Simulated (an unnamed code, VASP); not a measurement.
# Mn3PdN: VASP beside the unnamed code

Wanted: the spread between two codes on one cell, functional and k mesh. Valence electrons are named where the data sets of a main pair hold unlike numbers.

Calculated with the unnamed code; plane waves, with VASP 6.6.1 beside it; PBEsol, DFT+U.

## Step 1: The structure

Symmetry: Pm-3m, No. 221, cubic system. Conventional cell: a = 4.099 Å, b = 4.099 Å, c = 4.099 Å, α = 90.00°, β = 90.00°, γ = 90.00°. Nearest to Pd lie 12 Mn at 2.90 Å. Nearest to Mn lie 2 N at 2.05 Å. N has 6 Mn at 2.05 Å nearest. Farther neighbours and most contacts between anions are not listed.

Coordinates:

```xyz
5
Lattice="4.0990 0.0000 0.0000 0.0000 4.0990 0.0000 0.0000 0.0000 4.0990" Properties=species:S:1:pos:R:3 pbc="T T T"
Pd    0.0000    0.0000    0.0000
Mn    2.0495    2.0495    0.0000
Mn    2.0495    0.0000    2.0495
Mn    0.0000    2.0495    2.0495
N     2.0495    2.0495    2.0495
```

## Step 2: VASP: single point, PBEsol, DFT+U

With cell and atoms fixed, the geometry can't cause a difference; cores, projectors, grids and the points listed under the comparison can.

Lines of VASP's logs that name or quote its potential files are left out.

The input, INCAR:

```
SYSTEM = Mn3PdN
PREC = Accurate
ENCUT = 480
EDIFF = 1E-06
NELM = 150
ISMEAR = 0
SIGMA = 0.05
LREAL = .FALSE.
ALGO = Normal
GGA = PS
NBANDS = 26
ISPIN = 2
MAGMOM = 0 4 4 -4 0
LDAU = .TRUE.
LDAUTYPE = 2
LDAUL = -1 2 -1
LDAUU = 0 5 0
LDAUJ = 0 0 0
LDAUPRINT = 1
LASPH = .TRUE.
LMAXMIX = 4
LORBIT = 11
LWAVE = .FALSE.
LCHARG = .TRUE.
KPAR = 2
AMIX = 0.2
BMIX = 1E-04
AMIX_MAG = 0.8
BMIX_MAG = 1E-04
```

The input, POSCAR:

```
Mn3PdN
1.0
    4.0990125633      0.0000000000      0.0000000000
    0.0000000000      4.0990125633      0.0000000000
    0.0000000000      0.0000000000      4.0990125633
Pd Mn N
1 3 1
Direct
    0.0000000000      0.0000000000      0.0000000000
    0.5000000000      0.5000000000      0.0000000000
    0.5000000000      0.0000000000      0.5000000000
    0.0000000000      0.5000000000      0.5000000000
    0.5000000000      0.5000000000      0.5000000000
```

The input, KPOINTS:

```
Automatic mesh
0
Gamma
4 4 4
0 0 0
```

PAW data sets: Pd, Mn and N (PBE family, release 64).

Started as:

```sh
> mpirun -np 2 vasp_std
```

Numbers of over 12 decimals in the logs are rounded to 6 here.

Log:

```text
[banner, memory and clock lines left out]
running    2 mpi-ranks, on    1 nodes
 distrk:  each k-point on    1 cores,    2 groups
 distr:  one band on    1 cores,    1 groups

 POSCAR found type information on POSCAR PdMnN
 POSCAR found :  3 types and       5 ions
|                                                                             |
|               ----> ADVICE to this user running VASP <----                  |
|                                                                             |
|     You enforced a specific xc type in the INCAR file but a different       |
|     [... a line on the potential file left out ...]
|     I HOPE YOU KNOW WHAT YOU ARE DOING!                                     |
|                                                                             |

 LDA part: xc-table for (Slater+PW92), standard interpolation
 POSCAR, INCAR and KPOINTS ok, starting setup
 FFT: planning ... GRIDC
 FFT: planning ... GRID_SOFT
 FFT: planning ... GRID
 WAVECAR not read
 entering main loop
       N       E                     dE             d eps       ncg     rms          rms(c)
DAV:   1     0.329981836317E+03    0.32998E+03   -0.14178E+04  1872   0.146E+03
DAV:   2     0.119673685778E+02   -0.31801E+03   -0.30509E+03  1872   0.375E+02
DAV:   3    -0.389610201926E+02   -0.50928E+02   -0.47247E+02  3164   0.158E+02
DAV:   4    -0.414116497419E+02   -0.24506E+01   -0.24103E+01  2938   0.428E+01
DAV:   5    -0.414464503836E+02   -0.34801E-01   -0.34731E-01  2976   0.551E+00    0.239E+01
DAV:   6    -0.370508584981E+02    0.43956E+01   -0.18609E+01  3390   0.752E+01    0.189E+01
DAV:   7    -0.373607117349E+02   -0.30985E+00   -0.42876E+00  3334   0.235E+01    0.142E+01
DAV:   8    -0.373828151971E+02   -0.22103E-01   -0.33949E-01  2970   0.631E+00    0.111E+01
DAV:   9    -0.373278778173E+02    0.54937E-01   -0.11350E-01  2978   0.484E+00    0.490E+00
DAV:  10    -0.373299266821E+02   -0.20489E-02   -0.39895E-02  3422   0.198E+00    0.143E+00
DAV:  11    -0.373286425765E+02    0.12841E-02   -0.68522E-03  2786   0.961E-01    0.277E-01
DAV:  12    -0.373288445797E+02   -0.20200E-03   -0.28443E-03  3248   0.456E-01    0.166E-01
DAV:  13    -0.373288823941E+02   -0.37814E-04   -0.43354E-04  2792   0.279E-01    0.109E-01
DAV:  14    -0.373289540887E+02   -0.71695E-04   -0.99106E-05  3168   0.105E-01    0.418E-02
DAV:  15    -0.373289654264E+02   -0.11338E-04   -0.19197E-05  2816   0.692E-02    0.176E-02
DAV:  16    -0.373289668912E+02   -0.14647E-05   -0.54444E-06  2638   0.258E-02    0.756E-03
DAV:  17    -0.373289666900E+02    0.20119E-06   -0.10402E-06  1302   0.109E-02
   1 F= -.37328967E+02 E0= -.37328184E+02  d E =-.156499E-02  mag=     4.6557
```

Parts of OUTCAR (step 2):

```text
ion  position               nearest neighbor table
   1  0.000  0.000  0.000-   2 2.90   3 2.90   4 2.90   3 2.90   4 2.90   2 2.90   4 2.90   4 2.90
                             2 2.90   3 2.90   3 2.90   2 2.90
   2  0.500  0.500  0.000-   5 2.05   5 2.05   4 2.90   1 2.90   3 2.90   4 2.90   3 2.90   1 2.90
                             3 2.90   3 2.90   1 2.90   4 2.90   4 2.90   1 2.90
   3  0.500  0.000  0.500-   5 2.05   5 2.05   4 2.90   1 2.90   1 2.90   2 2.90   2 2.90   4 2.90
                             2 2.90   2 2.90   1 2.90   4 2.90   1 2.90   4 2.90
   4  0.000  0.500  0.500-   5 2.05   5 2.05   3 2.90   1 2.90   1 2.90   2 2.90   1 2.90   3 2.90
                             1 2.90   2 2.90   3 2.90   2 2.90   2 2.90   3 2.90
   5  0.500  0.500  0.500-   2 2.05   3 2.05   4 2.05   2 2.05   3 2.05   4 2.05

  LATTYP: Found a simple cubic cell.
 ALAT       =     4.0990125633

 Subroutine GETGRP returns: Found 48 space group operations
 (whereof 48 operations were pure point group operations)

The static configuration has the point symmetry O_h .

 Found     18 irreducible k-points:

   k-points           NKPTS =     18   k-points in BZ     NKDIM =     18   number of bands    NBANDS=     26

   dimension x,y,z NGX =    30 NGY =   30 NGZ =   30
   dimension x,y,z NGXF=    60 NGYF=   60 NGZF=   60

   ENCUT  =  480.0 eV  35.28 Ry    5.94 a.u.   7.32  7.32  7.32*2*pi/ulx,y,z

   NELECT =      36.0000    total number of electrons

 k-points in reciprocal lattice and weights: Automatic mesh
   0.00000000  0.00000000  0.00000000       0.016
   0.25000000  0.00000000  0.00000000       0.031
   0.00000000  0.25000000  0.00000000       0.062
   0.50000000  0.00000000  0.00000000       0.016
   0.00000000  0.50000000  0.00000000       0.031
   0.25000000  0.25000000  0.00000000       0.125
   0.00000000  0.25000000  0.25000000       0.062
   0.50000000  0.25000000  0.00000000       0.062
   0.00000000  0.50000000  0.25000000       0.062
[...]
0.25000000  0.50000000  0.50000000       0.031
   0.50000000  0.50000000  0.50000000       0.016

atom =   2  type =  2  l = 2

 onsite density matrix

spin component  1

  0.9232 -0.0000 -0.0000  0.0000  0.0000
 -0.0000  0.9455 -0.0000 -0.0000 -0.0000
 -0.0000 -0.0000  0.9016  0.0000 -0.0031
  0.0000 -0.0000  0.0000  0.9321  0.0000
  0.0000 -0.0000 -0.0031  0.0000  0.9300

spin component  2

  0.0428  0.0000  0.0000 -0.0000 -0.0000
  0.0000  0.0311  0.0000  0.0000  0.0000
  0.0000  0.0000  0.1698 -0.0000 -0.0036
 -0.0000  0.0000 -0.0000  0.0491 -0.0000
 -0.0000  0.0000 -0.0036 -0.0000  0.0262

 occupancies and eigenvectors

  o =  0.0261  v =  0.0000  0.0000  0.0000  0.0000  0.0000 -0.0000 -0.0000  0.0250  0.0000  0.9997      0.0000  0.0000  0.0000  0.0000  0.0000  0.0000  0.0000  0.0000  0.0000  0.0000
  o =  0.0311  v =  0.0000  0.0000  0.0000  0.0000  0.0000  0.0000 -1.0000  0.0000  0.0000 -0.0000      0.0000  0.0000  0.0000  0.0000  0.0000  0.0000  0.0000  0.0000  0.0000  0.0000
  o =  0.0428  v =  0.0000  0.0000  0.0000  0.0000  0.0000 -1.0000 -0.0000  0.0000 -0.0000 -0.0000      0.0000  0.0000  0.0000  0.0000  0.0000  0.0000  0.0000  0.0000  0.0000  0.0000
  o =  0.0491  v =  0.0000  0.0000  0.0000  0.0000  0.0000  0.0000 -0.0000 -0.0000 -1.0000  0.0000      0.0000  0.0000  0.0000  0.0000  0.0000  0.0000  0.0000  0.0000  0.0000  0.0000
  o =  0.1699  v =  0.0000  0.0000  0.0000  0.0000  0.0000 -0.0000 -0.0000 -0.9997  0.0000  0.0250      0.0000  0.0000  0.0000  0.0000  0.0000  0.0000  0.0000  0.0000  0.0000  0.0000
  o =  0.9013  v =  0.0000  0.0000 -0.9944 -0.0000 -0.1061  0.0000  0.0000  0.0000  0.0000  0.0000      0.0000  0.0000  0.0000  0.0000  0.0000  0.0000  0.0000  0.0000  0.0000  0.0000
  o =  0.9232  v =  1.0000  0.0000  0.0000  0.0000  0.0000  0.0000  0.0000  0.0000  0.0000  0.0000      0.0000  0.0000  0.0000  0.0000  0.0000  0.0000  0.0000  0.0000  0.0000  0.0000
  o =  0.9303  v =  0.0000 -0.0000  0.1061 -0.0000 -0.9944  0.0000  0.0000  0.0000  0.0000  0.0000      0.0000  0.0000  0.0000  0.0000  0.0000  0.0000  0.0000  0.0000  0.0000  0.0000
  o =  0.9321  v =  0.0000 -0.0000 -0.0000 -1.0000  0.0000  0.0000  0.0000  0.0000  0.0000  0.0000      0.0000  0.0000  0.0000  0.0000  0.0000  0.0000  0.0000  0.0000  0.0000  0.0000
  o =  0.9455  v =  0.0000 -1.0000 -0.0000  0.0000  0.0000  0.0000  0.0000  0.0000  0.0000  0.0000      0.0000  0.0000  0.0000  0.0000  0.0000  0.0000  0.0000  0.0000  0.0000  0.0000

atom =   3  type =  2  l = 2

 onsite density matrix

spin component  1

  0.9321  0.0000 -0.0000 -0.0000  0.0000
  0.0000  0.9455 -0.0000 -0.0000 -0.0000
 -0.0000 -0.0000  0.9202  0.0000 -0.0138
[...]
-0.0000  0.0000 -0.0000  0.9282 -0.0000
 -0.0000 -0.0000  0.0131 -0.0000  0.9041

 occupancies and eigenvectors

  o =  0.0257  v =  0.0000 -0.0000  0.8660 -0.0000  0.5000  0.0000  0.0000  0.0000  0.0000  0.0000      0.0000  0.0000  0.0000  0.0000  0.0000  0.0000  0.0000  0.0000  0.0000  0.0000
  o =  0.0418  v =  0.0000 -1.0000 -0.0000  0.0000 -0.0000  0.0000  0.0000  0.0000  0.0000  0.0000      0.0000  0.0000  0.0000  0.0000  0.0000  0.0000  0.0000  0.0000  0.0000  0.0000
  o =  0.0479  v =  0.0000 -0.0000 -0.0000 -1.0000 -0.0000  0.0000  0.0000  0.0000  0.0000  0.0000      0.0000  0.0000  0.0000  0.0000  0.0000  0.0000  0.0000  0.0000  0.0000  0.0000
  o =  0.0479  v =  1.0000  0.0000  0.0000  0.0000  0.0000  0.0000  0.0000  0.0000  0.0000  0.0000      0.0000  0.0000  0.0000  0.0000  0.0000  0.0000  0.0000  0.0000  0.0000  0.0000
  o =  0.2064  v =  0.0000  0.0000 -0.5000 -0.0000  0.8660  0.0000  0.0000  0.0000  0.0000  0.0000      0.0000  0.0000  0.0000  0.0000  0.0000  0.0000  0.0000  0.0000  0.0000  0.0000
  o =  0.8965  v =  0.0000  0.0000  0.0000  0.0000  0.0000  0.0000 -0.0000 -0.5000  0.0000  0.8660      0.0000  0.0000  0.0000  0.0000  0.0000  0.0000  0.0000  0.0000  0.0000  0.0000
  o =  0.9145  v =  0.0000  0.0000  0.0000  0.0000  0.0000  0.0000  1.0000 -0.0000 -0.0000  0.0000      0.0000  0.0000  0.0000  0.0000  0.0000  0.0000  0.0000  0.0000  0.0000  0.0000
  o =  0.9269  v =  0.0000  0.0000  0.0000  0.0000  0.0000  0.0000 -0.0000  0.8660  0.0000  0.5000      0.0000  0.0000  0.0000  0.0000  0.0000  0.0000  0.0000  0.0000  0.0000  0.0000
  o =  0.9282  v =  0.0000  0.0000  0.0000  0.0000  0.0000  0.0000  0.0000 -0.0000  1.0000 -0.0000      0.0000  0.0000  0.0000  0.0000  0.0000  0.0000  0.0000  0.0000  0.0000  0.0000
  o =  0.9282  v =  0.0000  0.0000  0.0000  0.0000  0.0000  1.0000  0.0000  0.0000  0.0000  0.0000      0.0000  0.0000  0.0000  0.0000  0.0000  0.0000  0.0000  0.0000  0.0000  0.0000

 average (electrostatic) potential at core
       1 -73.8989       2 -43.6985       3 -43.6985       4 -43.5926       5 -62.6497

 E-fermi :   6.5667

 spin component 1
 k-point     1 :       0.0000    0.0000    0.0000
  band No.  band energies     occupation
    ...
     16       3.6269      1.00000
     17       3.7317      1.00000
     18       4.4265      1.00000
     19       4.4966      1.00000
     20       4.4966      1.00000
     21       8.8065      0.00000
     22       9.4774      0.00000
     23       9.4774      0.00000
     24       9.9129      0.00000
     25      10.1169      0.00000
    ...

 k-point     2 :       0.2500    0.0000    0.0000
  band No.  band energies     occupation
    ...
     16       3.4505      1.00000
     17       3.6589      1.00000
     18       4.2276      1.00000
     19       4.2276      1.00000
     20       4.4283      1.00000
     21       7.4270      0.00000
     22       8.8533      0.00000
     23       9.7859      0.00000
     24       9.7859      0.00000
     25       9.9944      0.00000
    ...

 k-point     3 :       0.0000    0.2500    0.0000
  band No.  band energies     occupation
    ...
     16       3.8422      1.00000
     17       3.8647      1.00000
     18       4.1917      1.00000
     19       4.4879      1.00000
     20       5.3339      1.00000
     21       7.9082      0.00000
     22       8.4083      0.00000
     23       8.7175      0.00000
     24       9.4199      0.00000
     25       9.4296      0.00000
    ...

 k-point     4 :       0.5000    0.0000    0.0000
  band No.  band energies     occupation
    ...
     17       3.5843      1.00000
     18       3.9678      1.00000
     19       3.9678      1.00000
     20       4.4251      1.00000
     21       5.9977      1.00000
     22       8.9161      0.00000
     23       9.9871      0.00000
     24      10.3286      0.00000
     25      10.3286      0.00000
     26      11.3099      0.00000

 k-point     5 :       0.0000    0.5000    0.0000
  band No.  band energies     occupation
    ...
     16       4.2056      1.00000
     17       4.2333      1.00000
     18       4.2420      1.00000
     19       4.4791      1.00000
     20       4.8344      1.00000
     21       7.6779      0.00000
     22       7.8083      0.00000
     23       8.0850      0.00000
     24       9.1667      0.00000
     25       9.3634      0.00000
    ...

 k-point     6 :       0.2500    0.2500    0.0000
  band No.  band energies     occupation
    ...
     16       3.6638      1.00000
     17       3.7646      1.00000
     18       4.0669      1.00000
     19       4.2056      1.00000
     20       5.0709      1.00000
     21       7.5742      0.00000
     22       8.3437      0.00000
     23       8.9481      0.00000
     24       9.4910      0.00000
     25       9.8420      0.00000
    ...

  Total       -0.2613803      1.7396648      1.7396648     -0.0000000     -0.0000000      0.0000000
  in kB       -6.0805884     40.4704858     40.4704858     -0.0000000     -0.0000000      0.0000000
  external PRESSURE =      24.9534611 kB  Pullay stress =       0.0000000 kB

  energy-cutoff  :      480.00
  volume of cell :       68.87
      direct lattice vectors                 reciprocal lattice vectors
     4.099012563  0.000000000  0.000000000     0.243961194  0.000000000  0.000000000
     0.000000000  4.099012563  0.000000000     0.000000000  0.243961194  0.000000000
     0.000000000  0.000000000  4.099012563     0.000000000  0.000000000  0.243961194

 POSITION                                       TOTAL-FORCE (eV/Angst)
 -----------------------------------------------------------------------------------
      0.00000      0.00000      0.00000         0.000000      0.000000      0.000000
      2.04951      2.04951      0.00000         0.000000      0.000000      0.000000
      2.04951      0.00000      2.04951         0.000000      0.000000      0.000000
      0.00000      2.04951      2.04951         0.000000      0.000000      0.000000
      2.04951      2.04951      2.04951         0.000000      0.000000      0.000000
 -----------------------------------------------------------------------------------
    total drift:                                0.000000      0.000000     -0.000000

  FREE ENERGIE OF THE ION-ELECTRON SYSTEM (eV)
  ---------------------------------------------------
  free  energy   TOTEN  =       -37.3289666900 eV

  energy  without entropy=      -37.3274017007  energy(sigma->0) =      -37.32818420

 total charge
# of ion       s       p       d       tot
------------------------------------------
    1        0.525   0.346   8.584   9.455
    2        0.301   0.329   4.930   5.560
    3        0.301   0.329   4.930   5.560
    4        0.299   0.332   4.942   5.572
    5        1.251   2.481   0.000   3.733
--------------------------------------------------
tot          2.677   3.819  23.385  29.881

 magnetization (x)
# of ion       s       p       d       tot
------------------------------------------
    1       -0.011  -0.008   0.110   0.091
    2        0.041   0.035   4.302   4.379
    3        0.041   0.035   4.302   4.379
    4       -0.045  -0.043  -4.214  -4.301
    5        0.001  -0.033   0.000  -0.033
--------------------------------------------------
tot          0.028  -0.014   4.500   4.515

[... 6 further parts left out ...]
```

The magnetic state follows from one typed start and may not be the lowest. The k-mesh is coarse for a metal. The PAW data sets were made with PBE, which is usual practice but a small mismatch for other functionals. The data set Mn keeps the semicore shell frozen, which is cheaper and a little less accurate.

(Part 1 of 2 ends here.)

[Lines on the potential files, build, host, timing and source positions are cut from VASP's logs without a mark.]

[Logs are printed without paths, hosts, clocks, repeated set-up lines and the standing remarks that a program may print on its own settings, such as how far it seeks lower states.]

[Hosts, paths, dates, database ids (printed as entryN), source tags and the programs' standing remarks are cut or masked in the printed files.]

[VASP runs that did not converge can be left out without a line of their own.]
